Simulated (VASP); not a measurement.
TePb: G0W0 quasiparticle levels with PBE

The system is TePb.

```
CELL_PARAMETERS angstrom
0.00000 3.26786 3.26786
3.26786 0.00000 3.26786
3.26786 3.26786 0.00000
ATOMIC_POSITIONS crystal
Te 0.50000 0.50000 0.50000
Pb 0.00000 0.00000 0.00000
```

```yaml
Program: VASP 6.6.1
Task: G0W0 quasiparticle levels
Functional: PBE
Potentials_or_basis: VASP PAW PBE potentials, release 64 (Te_GW, Pb_d_GW)
Cutoff: 500 eV
k_mesh: 2 × 2 × 2
Occupations: gaussian, width 0.01 eV
Spin: no spin polarisation
Dipole_correction: no
GW_scheme: G0W0
GW_iterations: 1
Cutoff_of_the_response_function: 100
Frequency_points: 48
Empty_bands: 150
Further_INCAR_settings: ALGO = EVGW0; EDIFF = 1e-08; NBANDS = 161
```

```json
{
 "Quasiparticle gap": "1.36 eV",
 "Least direct quasiparticle gap": "1.36 eV",
 "Band gap of the starting levels on the mesh": "0.65 eV",
 "Least direct gap of the starting levels on the mesh": "0.65 eV"
}
```

It took 2.1 min on 1 thread of Intel Xeon 8259CL, on a shared host, peak memory 0.62 GiB.

Caveat: the k points lie up to 0.83 Å⁻¹ apart; screening cutoff and mesh are small and nothing is extrapolated, so the quasiparticle values aren't converged; spin-orbit coupling is left out, which moves the levels of the heavy elements.

Refining the calculation:

There is a warning in the output of the VASP run above:

```
Automatic setting of frequency mesh for GW failed. Frequency mesh
properly not suitable for determining QP energies. Consider
increasing number of kpoints.
```

The frequency grid, with NOMEGA = 48 and OMEGAMAX left to VASP, is too coarse for a Kohn–Sham gap of 0.65 eV. The warning speaks of k-points, but it appears when OMEGAMAX/NOMEGA is more than about half the Kohn–Sham gap, and a denser frequency grid ends it on the same k mesh.

The run was repeated with these lines in the INCAR, all else as before:

```
NOMEGA = 112
OMEGAMAX = 30
```

The warning no longer appears. A third run, with NOMEGA = 208, tests whether that is enough.

|  | first run | second run | third run |
| --- | --- | --- | --- |
| quasiparticle gap (eV) | 1.36 | 1.04 | 1.04 |

The coarse grid made the gap 0.32 eV too wide. Refining further doesn't move it, so about 1.04 eV is the value to keep from these settings. The k mesh, the bands and the response cutoff are unchanged, so this says nothing about their convergence.

All runs used VASP 6.6.1, the later ones in a build with local bug fixes that don't change this comparison. The second took 42 s on one core of an Intel Xeon 6975P-C, on a shared host.

The run was launched with:

```sh
cat potpaw_PBE.64/Te_GW/POTCAR potpaw_PBE.64/Pb_d_GW/POTCAR > POTCAR
cp INCAR.step1 INCAR
mpirun -np 1 vasp_std > vasp.out
cp INCAR.step2 INCAR
mpirun -np 1 vasp_std > vasp.out
cp INCAR.step3 INCAR
mpirun -np 1 vasp_std > vasp.out
```
